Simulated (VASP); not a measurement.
# Sb in VASP: notebook

The runs below take Sb through relaxation of the atoms, with PBEsol.

All numbers are computed with VASP 6.6.1; they aren't measurements. Logs are shortened: lines on timing, memory, paths and dates and some standing lists are left out, and cuts for length are marked.

## 1. The cell of the first run

The cell holds a slab with vacuum, 5 atoms: a = 3.334 Å, b = 3.334 Å, c = 25.430 Å, α = 90.00°, β = 90.00°, γ = 90.00°.

## 2. Relaxation of the atoms, PBEsol

Input file INCAR:

```
SYSTEM = Sb
ALGO = Normal
DIPOL = 0.5 0.5 0.500
EDIFF = 1E-6
EDIFFG = -0.01
ENCUT = 520
GGA = PS
IBRION = 2
IDIPOL = 3
ISIF = 2
ISMEAR = -1
LASPH = .True.
LCHARG = .False.
LDIPOL = .True.
LREAL = .False.
LWAVE = .False.
NELM = 100
NSW = 60
PREC = Accurate
SIGMA = 0.1
```

Input file KPOINTS:

```
k-points
0
Gamma
  11 11 1
  0 0 0
```

Input file POSCAR:

```
Sb
1.0
    3.3338465325      0.0000000000      0.0000000000
    0.0000000000      3.3338465325      0.0000000000
    0.0000000000      0.0000000000     25.4295000000
Sb
5
Direct
    0.0000000000      0.0000000000      0.3145944287
    0.5000000000      0.5000000000      0.4072972141
    0.0000000000      0.0000000000      0.5000000000
    0.5000000000      0.5000000000      0.5927027859
    0.0000000000      0.0000000000      0.6854055713
```

Potentials or basis: VASP PAW PBE potentials, release 64 (Sb).

Command:

```sh
$ cat potpaw_PBE.64/Sb/POTCAR > POTCAR
$ mpirun -np 1 vasp_std > vasp.out
```

OUTCAR:

```text
SYSTEM = Sb
   EDIFF = 1E-6
   EDIFFG = -0.01
   ENCUT = 520
   GGA = PS
   IBRION = 2
   ISIF = 2
   ISMEAR = -1
   LASPH = .True.
   LREAL = .False.
   NELM = 100
   NSW = 60
   PREC = Accurate

 ion  position               nearest neighbor table
   1  0.000  0.000  0.315-   2 3.33   2 3.33   2 3.33   2 3.33
   2  0.500  0.500  0.407-   1 3.33   1 3.33   1 3.33   1 3.33   3 3.33   3 3.33   3 3.33   3 3.33

   3  0.000  0.000  0.500-   2 3.33   4 3.33   2 3.33   4 3.33   2 3.33   4 3.33   2 3.33   4 3.33

   4  0.500  0.500  0.593-   5 3.33   5 3.33   5 3.33   5 3.33   3 3.33   3 3.33   3 3.33   3 3.33

   5  0.000  0.000  0.685-   4 3.33   4 3.33   4 3.33   4 3.33

  LATTYP: Found a simple tetragonal cell.
 ALAT       =     3.3338465325
 C/A-ratio  =     7.6276756450

  Lattice vectors:

 A1 = (   3.3338465325,   0.0000000000,   0.0000000000)
 A2 = (   0.0000000000,   3.3338465325,   0.0000000000)
 A3 = (   0.0000000000,   0.0000000000,  25.4295000000)

Analysis of symmetry for initial positions (statically):
=====================================================================
 Subroutine PRICEL returns:
 Original cell was already a primitive cell.

 Routine SETGRP: Setting up the symmetry group for a
 simple tetragonal supercell.

 Subroutine GETGRP returns: Found 16 space group operations
 (whereof 16 operations were pure point group operations)
 out of a pool of 16 trial point group operations.

The static configuration has the point symmetry D_4h.

Analysis of symmetry for dynamics (positions and initial velocities):
=====================================================================
 Subroutine PRICEL returns:
 Original cell was already a primitive cell.

 Routine SETGRP: Setting up the symmetry group for a
 simple tetragonal supercell.

 Subroutine GETGRP returns: Found 16 space group operations
 (whereof 16 operations were pure point group operations)
 out of a pool of 16 trial point group operations.

The dynamic configuration has the point symmetry D_4h.

 Subroutine INISYM returns: Found 16 space group operations
 (whereof 16 operations are pure point group operations),
 and found     1 'primitive' translations

----------------------------------------------------------------------------------------

                                     Primitive cell

  volume of cell :     282.6370

  direct lattice vectors                    reciprocal lattice vectors
     3.333846532  0.000000000  0.000000000     0.299953819  0.000000000  0.000000000
     0.000000000  3.333846532  0.000000000     0.000000000  0.299953819  0.000000000
     0.000000000  0.000000000 25.429500000     0.000000000  0.000000000  0.039324407

  length of vectors
     3.333846532  3.333846532 25.429500000     0.299953819  0.299953819  0.039324407

  position of ions in fractional coordinates (direct lattice)
     0.000000000  0.000000000  0.314594429
     0.500000000  0.500000000  0.407297214
     0.000000000  0.000000000  0.500000000
     0.500000000  0.500000000  0.592702786
     0.000000000  0.000000000  0.685405571

  ion indices of the primitive-cell ions
   primitive index   ion index
                 1           1
                 2           2
                 3           3
                 4           4
                 5           5

----------------------------------------------------------------------------------------

 KPOINTS: k-points

Automatic generation of k-mesh.
 Grid dimensions read from file:
 generate k-points for:   11   11    1

 Generating k-lattice:

  Cartesian coordinates                     Fractional coordinates (reciprocal lattice)
     0.027268529  0.000000000  0.000000000     0.090909091  0.000000000  0.000000000
     0.000000000  0.027268529  0.000000000     0.000000000  0.090909091  0.000000000
     0.000000000  0.000000000  0.039324407     0.000000000  0.000000000  1.000000000

  Length of vectors
     0.027268529  0.027268529  0.039324407

  Shift w.r.t. Gamma in fractional coordinates (k-lattice)
     0.000000000  0.000000000  0.000000000

 Subroutine IBZKPT returns following result:
 ===========================================

 Found     21 irreducible k-points:

 Following reciprocal coordinates:
            Coordinates               Weight
  0.000000  0.000000  0.000000      1.000000
  0.090909  0.000000  0.000000      4.000000
  0.181818  0.000000  0.000000      4.000000
  0.272727  0.000000  0.000000      4.000000
  0.363636  0.000000  0.000000      4.000000
  0.454545  0.000000  0.000000      4.000000
[... 13 lines left out ...]
  0.454545  0.363636  0.000000      8.000000
  0.454545  0.454545  0.000000      4.000000
   k-points           NKPTS =     21   k-points in BZ     NKDIM =     21   number of bands    NBANDS=     16
   number of dos      NEDOS =    301   number of ions     NIONS =      5
   total plane-waves  NPLWV = 150528
   dimension x,y,z NGX =    28 NGY =   28 NGZ =  192
   dimension x,y,z NGXF=    56 NGYF=   56 NGZF=  384
   ions per type =               5
   NGX,Y,Z   is equivalent  to a cutoff of  13.96, 13.96, 12.55 a.u.
   NGXF,Y,Z  is equivalent  to a cutoff of  27.93, 27.93, 25.10 a.u.
 SYSTEM =  Sb
   PREC   = accura    normal or accurate (medium, high low for compatibility)
   ISTART =      0    job   : 0-new  1-cont  2-samecut
   ICHARG =      2    charge: 1-file 2-atom 10-const
   ISPIN  =      1    spin polarized calculation?
   LNONCOLLINEAR =      F non collinear calculations
   LSORBIT =      F    spin-orbit coupling
   LASPH  =      T    aspherical Exc in radial PAW
   ENCUT  =  520.0 eV  38.22 Ry    6.18 a.u.   6.20  6.20 47.28*2*pi/ulx,y,z
   NELM   =    100;   NELMIN=  2; NELMDL= -5     # of ELM steps
   EDIFF  = 0.1E-05   stopping-criterion for ELM
   LREAL  =      F    real-space projection
   EDIFFG = -.1E-01   stopping-criterion for IOM
   NSW    =     60    number of steps for IOM
   IBRION =      2    ionic relax: 0-MD 1-quasi-New 2-CG
   NFREE  =      1    steps in history (QN), initial steepest desc. (CG)
   ISIF   =      2    stress and relaxation
   ISYM   =      2    0-nonsym 1-usesym 2-fastsym
   POTIM  = 0.5000    time-step for ionic-motion
   TEBEG  =    0.0;   TEEND  =   0.0 temperature during run
   PSTRESS=    0.0 pullay stress
   NELECT =      25.0000    total number of electrons
   NUPDOWN=      -1.0000    fix difference up-down
   EMIN   =  10.00;   EMAX   =-10.00  energy-range for DOS
   EFERMI =   0.00;   METHOD = LEGACY
   ISMEAR =    -1;   SIGMA  =   0.10  broadening in eV -4-tet -1-fermi 0-gaus
   EFERMI_NEDOS =   21; number of points for ismear=-14 and -15
   IALGO  =     38    algorithm
   IMIX   =      4    mixing-type and parameters
     AMIX     =   0.40;   BMIX     =  1.00
     AMIX_MAG =   1.60;   BMIX_MAG =  1.00
  volume/ion in A,a.u.               =      56.53       381.47
  Fermi-wavevector in a.u.,A,eV,Ry     =   0.729421  1.378407  7.239055  0.532056
  Thomas-Fermi vector in A             =   1.821139
   LORBIT       =      0    0 simple, 1 ext, 2 COOP (PROOUT), +10 PAW based schemes
   GGA     = PS    functional components
   LHFCALC =     F    Hartree Fock is set to
   AEXX    =    0.0000 exact exchange contribution
   IVDW    =     0    specifies the selected vdW correction
   LEPSILON=     F    determine dielectric tensor
   LRPA    =     F    only Hartree local field effects (RPA)
 conjugate gradient relaxation of ions
 non-spin polarized calculation
  energy-cutoff  :      520.00
  volume of cell :      282.64
 maximum number of plane-waves:      7642
 NGX is ok and might be reduce to    28
   NGX = 13   NGY = 13   NGZ = 95

--------------------------------------- Ionic step        1  -------------------------------------------

 number of electron      25.0000002 magnetization

 Free energy of the ion-electron system (eV)
  ---------------------------------------------------
  ext. energy  EPLUGINS =         0.00000000
  ---------------------------------------------------
  free energy    TOTEN  =       -20.88875128 eV

  energy without entropy =      -20.75625510  energy(sigma->0) =      -20.82250319

------------------------ aborting loop because EDIFF is reached ----------------------------------------

  FORCE on cell =-STRESS in cart. coord.  units (eV):
  Direction    XX          YY          ZZ          XY          YZ          ZX
  --------------------------------------------------------------------------------------
  -------------------------------------------------------------------------------------
  Total       -2.2572174     -2.2572174     -1.8965200      0.0000000     -0.0000000      0.0000000
  in kB      -12.7954316    -12.7954316    -10.7507555      0.0000000     -0.0000000      0.0000000
  external PRESSURE =     -12.1138729 kB  Pullay stress =       0.0000000 kB
[... 98 lines left out ...]
  FREE ENERGIE OF THE ION-ELECTRON SYSTEM (eV)
  ---------------------------------------------------
  free  energy   TOTEN  =       -20.9501905152 eV

  energy  without entropy=      -20.8281981796  energy(sigma->0) =      -20.88919435

[... ionic steps 4 to 14 ...]

--------------------------------------- Ionic step       15  -------------------------------------------

 number of electron      25.0000002 magnetization

------------------------ aborting loop because EDIFF is reached ----------------------------------------

  FORCE on cell =-STRESS in cart. coord.  units (eV):
  Direction    XX          YY          ZZ          XY          YZ          ZX
  --------------------------------------------------------------------------------------
  -------------------------------------------------------------------------------------
  Total        0.8573499      0.8573499     -0.2373394      0.0000000      0.0000000      0.0000000
  in kB        4.8600379      4.8600379     -1.3453996      0.0000000      0.0000000      0.0000000
  external PRESSURE =       2.7915587 kB  Pullay stress =       0.0000000 kB
[... 24 lines left out ...]
  energy  without entropy=      -20.8986405314  energy(sigma->0) =      -20.94842110

--------------------------------------- Ionic step       16  -------------------------------------------

 number of electron      25.0000002 magnetization

 dipolmoment           0.000000      0.000000     -0.000000 electrons x Angstroem

------------------------ aborting loop because EDIFF is reached ----------------------------------------

  FORCE on cell =-STRESS in cart. coord.  units (eV):
  Direction    XX          YY          ZZ          XY          YZ          ZX
  --------------------------------------------------------------------------------------
  -------------------------------------------------------------------------------------
  Total        1.0548860      1.0548860     -0.0830664      0.0000000      0.0000000     -0.0000000
  in kB        5.9798060      5.9798060     -0.4708762      0.0000000      0.0000000     -0.0000000
  external PRESSURE =       3.8295786 kB  Pullay stress =       0.0000000 kB
[... 24 lines left out ...]
  energy  without entropy=      -20.9008113293  energy(sigma->0) =      -20.94982842

--------------------------------------- Ionic step       17  -------------------------------------------

 number of electron      25.0000002 magnetization

 dipolmoment           0.000000      0.000000      0.000000 electrons x Angstroem

 Free energy of the ion-electron system (eV)
  ---------------------------------------------------
  ext. energy  EPLUGINS =         0.00000000
  ---------------------------------------------------
  free energy    TOTEN  =       -20.99897733 eV

  energy without entropy =      -20.90122256  energy(sigma->0) =      -20.95009994

 E-fermi :   1.8256     XC(G=0):  -5.3349

 val. band max:        1.8088999710   @ k =   0.4545   0.2727   0.0000
 cond. band min:       1.8732586741   @ k =   0.1818   0.0909   0.0000
 fundamental gap:      0.0643587031
 Fermi energy:         1.8256326134

 k-point     1 :       0.0000    0.0000    0.0000
  band No.  band energies     occupation
      1     -11.4960      2.00000
      2     -11.0375      2.00000
      3      -9.5528      2.00000
      4      -7.6773      2.00000
      5      -6.1783      2.00000
      6      -2.3738      2.00000
[... 8 lines left out ...]
     15       4.1895      0.00000
     16       5.5477      0.00000
[... 365 lines left out ...]
      2      -6.0884      2.00000
      3      -5.8059      2.00000
      4      -5.5768      2.00000
      5      -5.5070      2.00000
      6      -3.3333      2.00000
[... 8 lines left out ...]
     15       0.9518      1.99968
     16       1.1056      1.99851

------------------------ aborting loop because EDIFF is reached ----------------------------------------

 vacuum level on the upper side and lower side of the slab       (xc-potential included)        -0.007        -0.007

  FORCE on cell =-STRESS in cart. coord.  units (eV):
  Direction    XX          YY          ZZ          XY          YZ          ZX
  --------------------------------------------------------------------------------------
  -------------------------------------------------------------------------------------
  Total        1.1339045      1.1339045     -0.0234265      0.0000000      0.0000000      0.0000000
  in kB        6.4277358      6.4277358     -0.1327973      0.0000000      0.0000000      0.0000000
  external PRESSURE =       4.2408914 kB  Pullay stress =       0.0000000 kB

 VOLUME and BASIS-vectors are now :
 -----------------------------------------------------------------------------
  energy-cutoff  :      520.00
  volume of cell :      282.64
      direct lattice vectors                 reciprocal lattice vectors
     3.333846532  0.000000000  0.000000000     0.299953819  0.000000000  0.000000000
     0.000000000  3.333846532  0.000000000     0.000000000  0.299953819  0.000000000
     0.000000000  0.000000000 25.429500000     0.000000000  0.000000000  0.039324407
[... 11 lines left out ...]
  FREE ENERGIE OF THE ION-ELECTRON SYSTEM (eV)
  ---------------------------------------------------
  free  energy   TOTEN  =       -20.9989773258 eV

  energy  without entropy=      -20.9012225616  energy(sigma->0) =      -20.95009994

 reached required accuracy - stopping structural energy minimisation

 vacuum level on the upper side and lower side of the slab         6.013         6.013
```

It took 12 min on 1 thread of Intel Xeon Platinum 8488C (Sapphire Rapids), shared host; peak memory 0.44 GiB.

What came out:

| Quantity | Value |
| --- | --- |
| Free energy | -20.9990 eV |
| Energy gained by relaxing | 22.0 meV/atom |
| Ionic steps | 17 |

The path:
```tsv
step	energy change (eV)	largest force (eV/Å)	pressure (GPa)
1	0.0000	0.3383	-1.21
2	-0.0177	0.3185	-1.13
3	-0.0614	0.2515	-0.82
4	-0.1013	0.0530	0.06
5	-0.1014	0.0411	0.01
6	-0.1022	0.0372	0.04
7	-0.1042	0.0319	0.12
8	-0.1063	0.0352	0.28
9	-0.1066	0.0481	0.34
10	-0.1080	0.0409	0.30
11	-0.1078	0.0724	0.19
12	-0.1091	0.0242	0.25
13	-0.1091	0.0317	0.24
14	-0.1094	0.0369	0.27
15	-0.1095	0.0387	0.28
16	-0.1101	0.0119	0.38
17	-0.1102	0.0012	0.42
```

Final structure:
```
Sb
1.0
     3.33385    0.00000    0.00000
     0.00000    3.33385    0.00000
     0.00000    0.00000   25.42950
Sb
5
Direct
  0.00000 0.00000 0.32490
  0.50000 0.50000 0.40723
  0.00000 0.00000 0.50000
  0.50000 0.50000 0.59277
  0.00000 0.00000 0.67510
```

Caveat: the highest band isn't always empty, so the run may have too few bands; the PAW data sets were made with another functional, which shifts forces and pressure a little; spin-orbit coupling is left out, which moves the levels of the heavy elements.

(Part 1 of 2 ends here.)

Follow-up:

There is a warning in the output of the VASP run above:

```
Your highest band is occupied at some k-points! Unless you are
performing a calculation for an insulator or semiconductor, without
unoccupied bands, you have included TOO FEW BANDS!! Please increase
the parameter NBANDS in file INCAR to ensure that the highest band
is unoccupied at all k-points. It is always recommended to include
a few unoccupied bands to accelerate the convergence of
molecular-dynamics runs (even for insulators or semiconductors),
since the presence of unoccupied bands improves wavefunction
prediction and helps to suppress 'band-crossings'.
```

With 16 bands the highest one wasn't always empty. A run without an empty band can't tell whether further states should be occupied, and if they should, its results are off.

The run was repeated with this line in the INCAR, and nothing else changed:

```
NBANDS = 23
```

The warning no longer appears.

|  | first run | second run |
| --- | --- | --- |
| energy per atom, σ → 0 (eV) | -4.1900 | -4.1917 |

Here the values hardly move, which could only be known by checking.

Both runs used VASP 6.6.1, the later one in a build with local bug fixes. The second took 9.9 min on one core of an Intel Xeon 6975P-C, on a shared host.
